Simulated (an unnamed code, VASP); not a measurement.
# HfTeS: VASP beside the unnamed code, part 2 of 2

One calculation is typed for both programs; each brings its own data sets. How far apart do they land? The structure shown is the start of the unnamed-code relaxation below; VASP solves that cell, so the two are compared at the walk's first step.

VASP 6.6.1 and the unnamed code.

So far. Step 4 (Comparison): The forces differ by 17 meV/Å r.m.s., which is 1.0 % of the r.m.s. force of 1.816 eV/Å (both taken over all components). With vacuum in the cell, a pressure given here is an average over mostly empty space and none of the material.

## 6. VASP: single point, PBEsol, start cell, pair 2

Level of this step: PBEsol; plane waves and PAW (Hf_pv, S, Te) (VASP).

The same cell, functional, mesh and smearing now go to VASP, with its own data sets.

The input, INCAR:

```
SYSTEM = HfTeS
PREC = Accurate
ENCUT = 400
EDIFF = 1E-06
NELM = 120
ISMEAR = 0
SIGMA = 0.1
LREAL = .FALSE.
ALGO = Normal
GGA = PS
NBANDS = 17
LASPH = .TRUE.
LORBIT = 11
LWAVE = .FALSE.
LCHARG = .FALSE.
ISIF = 2
LDIPOL = .TRUE.
IDIPOL = 3
DIPOL = 0.5 0.5 0.332
LVHAR = .TRUE.
GGA_COMPAT = .FALSE.
NELMDL = -8
KPAR = 2
```

The input, POSCAR:

```
HfTeS
1.0
    3.7239800000      0.0000000000      0.0000000000
   -1.8619900000      3.2250610000      0.0000000000
    0.0000000000      0.0000000000     30.0000000000
Hf S Te
1 1 1
Direct
    0.0000000000      0.0000000000      0.3389833667
    0.3333333850      0.6666667700      0.3824941000
    0.6666666150      0.3333332300      0.2751892000
```

The input, KPOINTS:

```
Automatic mesh
0
Gamma
15 15 1
0 0 0
```

Potentials, in the order of the species: Hf_pv, S and Te (PBE family, release 64).

The run is started by

```
mpirun -np 2 vasp_std
```

Numbers of over 12 decimals in the logs are rounded to 6 here.

The program printed:

```text
[banner, memory and clock lines left out]
running    2 mpi-ranks, on    1 nodes
[...]
[... a notice as in an earlier step ...]

 LDA part: xc-table for (Slater+PW92), standard interpolation
 POSCAR, INCAR and KPOINTS ok, starting setup
[...]
entering main loop
       N       E                     dE             d eps       ncg     rms          rms(c)
DAV:   1     0.956670580943E+02    0.95667E+02   -0.81275E+03  1158   0.738E+02
DAV:   2    -0.119000483177E+02   -0.10757E+03   -0.10466E+03  1191   0.152E+02
DAV:   3    -0.229479198919E+02   -0.11048E+02   -0.10976E+02  1313   0.500E+01
DAV:   4    -0.231780508159E+02   -0.23013E+00   -0.22981E+00  1452   0.843E+00
[...]
DAV:  26    -0.219370186858E+02   -0.33546E-05   -0.82987E-08   936   0.679E-04    0.485E-04
DAV:  27    -0.219370200364E+02   -0.13506E-05   -0.17843E-08   998   0.380E-04    0.263E-04
DAV:  28    -0.219370204209E+02   -0.38448E-06   -0.13995E-09   826   0.163E-04
   1 F= -.21937020E+02 E0= -.21934692E+02  d E =-.465656E-02
```

Hardware: 2 MPI ranks of AMD EPYC 7R43 (Zen 3), shared host.

From OUTCAR (step 6):

```text
  Total       -0.0377327     -0.0377327     -0.1613592      0.0000000      0.0000000      0.0000000
  in kB       -0.1677882     -0.1677882     -0.7175261      0.0000000      0.0000000      0.0000000
  external PRESSURE =      -0.3510341 kB  Pullay stress =       0.0000000 kB

 POSITION                                       TOTAL-FORCE (eV/Angst)
 -----------------------------------------------------------------------------------
      0.00000      0.00000     10.16950         0.000000     -0.000000     -0.017569
      0.00000      2.15004     11.47482        -0.000000      0.000000     -0.032898
      1.86199      1.07502      8.25568         0.000000      0.000000      0.050467
 -----------------------------------------------------------------------------------
    total drift:                               -0.000000     -0.000074      0.000511

  FREE ENERGIE OF THE ION-ELECTRON SYSTEM (eV)
  ---------------------------------------------------
  free  energy   TOTEN  =       -21.9370204209 eV

  energy  without entropy=      -21.9323638583  energy(sigma->0) =      -21.93469214

[... 3 further parts left out ...]
[key lines of the parts left out:]
E-fermi :  -2.5827
```

The run ends at a pressure of -0.04 GPa, with forces up to 0.050 eV/Å.

## 7. Comparison

What differs besides the data sets and the points named for the pairs above, as far as they apply: the data sets hold 48 valence electrons in the unnamed code (on its PAW soft_1 files) and 22 in VASP; the cutoff is 420 eV in the unnamed code and 400 eV in VASP. Total energies have different zeros and are not compared.

Forces (eV/Å; atoms numbered as in POSCAR):

```csv
atom,"unnamed code x, y, z","VASP x, y, z"
Hf1,"0.000, 0.000, -0.042","0.000, 0.000, -0.018"
S2,"0.000, 0.000, 0.003","0.000, 0.000, -0.033"
Te3,"0.000, 0.000, 0.039","0.000, 0.000, 0.050"
```

The forces differ by 15 meV/Å r.m.s., which is 70.9 % of the r.m.s. force of 0.021 eV/Å (both taken over all components). With vacuum in the cell, a pressure given here is an average over mostly empty space and none of the material.

## 8. The unnamed code: relaxation, PBEsol

The two programs are compared at the cell with which this relaxation starts, whose forces are those of its first step.

The structure compared here is the start of the unnamed-code relaxation; VASP solves that cell, so the two are compared at the walk's first step.

The input, input.yaml:

```yaml
crystal:
  lattice:
    - [3.732824829, 0.0, 0.0]
    - [-1.8664124145, 3.2327211298, 0.0]
    - [0.0, 0.0, 30.0]
  atoms:
    - { symbol: Hf, position: [0.0, 0.0, 0.3389322641] }
    - { symbol: S, position: [0.3333333333, 0.6666666667, 0.3823051481] }
    - { symbol: Te, position: [0.6666666667, 0.3333333333, 0.2754292544] }
  periodic: [true, true, false]
kpoints:
  mp_grid: { grid: [15, 15, 1] }
hamiltonian:
  xc: pbesol
  pseudopotentials: { kind: paw, paw: { folder: soft_1 }, xc_functional: pbe }
scf:
  occupations: { method: methfessel_paxton, width: 0.2 }
output:
  forces: true
  stress: true
  eigenvalues: true
  write_density: true
  write_potential: true
  elf: true
  volumetric_format: npy
relax:
  adjacent_minimum: "off"
  f_tol: 0.001
  max_steps: 60
  cell: { stress_2d_tol: 0.002 }
```

The run is started by

```
dft run input.yaml --threads 8 --pin off --max-ram 16384MiB --backend cpu --events-out ev --progress --plain --runs-dir out
```

The program printed:

```text
[...]
Crystal: 3 atoms, lattice volume = 362.015 Å³
Basis set: ecut = 420 eV, 7109 PW (Γ), exchange–correlation on 50×50×432 points (8 copies of the dense FFT grid, shifted against one another)
Bands: 29, of which v1, the nominal top of the filled ones, is band 24 counted from 1 (23 counted from 0)
Symmetry: 6 space group operations
[...]
k-points: 27 of 225 (time reversal used)
[...]
--- Relaxed structure (4 steps of the walk, 4 accepted, 1 SCFs on fresh bases) ---
[...]
cell:  # Å, volume = 362.3206 Å³
    - [3.734398, 0, 0]
    - [-1.867199, 3.234083, 0]
    - [0, 0, 30.0]
  atoms:
    - { symbol: Hf, position: [0, 0, 0.338923] }
    - { symbol: S, position: [0.333333, 0.666667, 0.382268] }
    - { symbol: Te, position: [0.666667, 0.333333, 0.275475] }
[key lines of the parts left out:]
SCF converged after 10 iterations
Free energy (F): -23388.806086 eV
Fermi energy:    -4.714886 eV
P = ½ c Tr σ = 0.0014 N/m
```

Run time: 27 s. Hardware: 8 threads of Arm Neoverse V1, shared host; peak memory 1 GiB.

## 9. VASP: single point, PBEsol, start cell, pair 3

The same cell, functional, mesh and smearing now go to VASP, with its own data sets.

INCAR: that of step 6 with these lines changed.

```diff
@@ -5,4 +5,4 @@
 NELM = 120
-ISMEAR = 0
-SIGMA = 0.1
+ISMEAR = 1
+SIGMA = 0.2
 LREAL = .FALSE.
```

The input, POSCAR:

```
HfTeS
1.0
    3.7328250000      0.0000000000      0.0000000000
   -1.8664120000      3.2327210000      0.0000000000
    0.0000000000      0.0000000000     30.0000000000
Hf S Te
1 1 1
Direct
    0.0000000000      0.0000000000      0.3389322667
    0.3333331925      0.6666665636      0.3823051333
    0.6666665396      0.3333334364      0.2754292667
```

KPOINTS is that of step 6.

The run is started by

```
mpirun -np 2 vasp_std
```

The program printed:

```text
[... set-up lines as in an earlier step ...]
 entering main loop
       N       E                     dE             d eps       ncg     rms          rms(c)
DAV:   1     0.978545357603E+02    0.97855E+02   -0.81831E+03  1142   0.743E+02
DAV:   2    -0.114898155125E+02   -0.10934E+03   -0.10644E+03  1233   0.153E+02
DAV:   3    -0.229489660967E+02   -0.11459E+02   -0.11405E+02  1298   0.508E+01
DAV:   4    -0.231888015046E+02   -0.23984E+00   -0.23943E+00  1465   0.873E+00
[...]
DAV:  26    -0.219356120144E+02   -0.33944E-05   -0.89325E-08   934   0.679E-04    0.319E-04
DAV:  27    -0.219356130697E+02   -0.10552E-05   -0.10950E-08   959   0.311E-04    0.204E-04
DAV:  28    -0.219356135372E+02   -0.46754E-06   -0.21092E-09   800   0.170E-04
   1 F= -.21935614E+02 E0= -.21935807E+02  d E =0.579211E-03
```

OUTCAR, selected parts (step 9):

```text
  Total       -0.1080432     -0.1080432     -0.1071656     -0.0000000      0.0000000     -0.0000000
  in kB       -0.4781685     -0.4781684     -0.4742846     -0.0000001      0.0000000     -0.0000000
  external PRESSURE =      -0.4768738 kB  Pullay stress =       0.0000000 kB

 POSITION                                       TOTAL-FORCE (eV/Angst)
 -----------------------------------------------------------------------------------
      0.00000      0.00000     10.16797         0.000000     -0.000000      0.016709
     -0.00000      2.15515     11.46915         0.000000     -0.000000     -0.036528
      1.86641      1.07757      8.26288        -0.000000      0.000000      0.019819
 -----------------------------------------------------------------------------------
    total drift:                                0.000370      0.000077      0.000475

  FREE ENERGIE OF THE ION-ELECTRON SYSTEM (eV)
  ---------------------------------------------------
  free  energy   TOTEN  =       -21.9356135372 eV

  energy  without entropy=      -21.9361927486  energy(sigma->0) =      -21.93580661

[... 1 part as in an earlier step ...]

[... 2 further parts left out ...]
[key lines of the parts left out:]
E-fermi :  -2.5912
```

The run ends at a pressure of -0.05 GPa, with forces up to 0.037 eV/Å.

## 10. Side by side

What differs besides the data sets and the points named for the pairs above, as far as they apply: the data sets hold 48 valence electrons in the unnamed code (on its PAW soft_1 files) and 22 in VASP. Total energies have different zeros and are not compared.

At this near-relaxed geometry the largest component of a force difference is 35 meV/Å. With vacuum in the cell, a pressure given here is an average over mostly empty space and none of the material.

## 11. Outcome

```json
{"r.m.s. force difference (single point, PBEsol, start cell, pair 1)": "0.96 % of the r.m.s. force", "r.m.s. force difference (single point, PBEsol, start cell, pair 2)": "15 meV/Å", "r.m.s. force difference (single point, PBEsol, start cell, pair 3)": "15 meV/Å"}
```

What this shows: The r.m.s. force difference is 15 meV/Å (single point, PBEsol, start cell, pair 2), beyond the 12 meV/Å picked in this series as the mark of a large difference. The data sets hold unlike numbers of valence electrons (48 in the unnamed code and 22 in VASP), so part of the differences comes from the potentials. What causes the difference of the single point, PBEsol, start cell, pair 2 pair stays open here. What causes the difference of the single point, PBEsol, start cell, pair 3 pair stays open here. 4 further runs of this series are not shown here. Such differences can come from data sets, numerical settings and the points named under the comparisons, not from the functional's error against experiment.

[Lines on the potential files, build, host, timing and source positions are cut from VASP's logs without a mark.]

[Logs are printed without paths, hosts, clocks, repeated set-up lines and the standing remarks that a program may print on its own settings, such as how far it seeks lower states.]

[Hosts, paths, dates, database ids (printed as entryN), source tags and the programs' standing remarks are cut or masked in the printed files.]
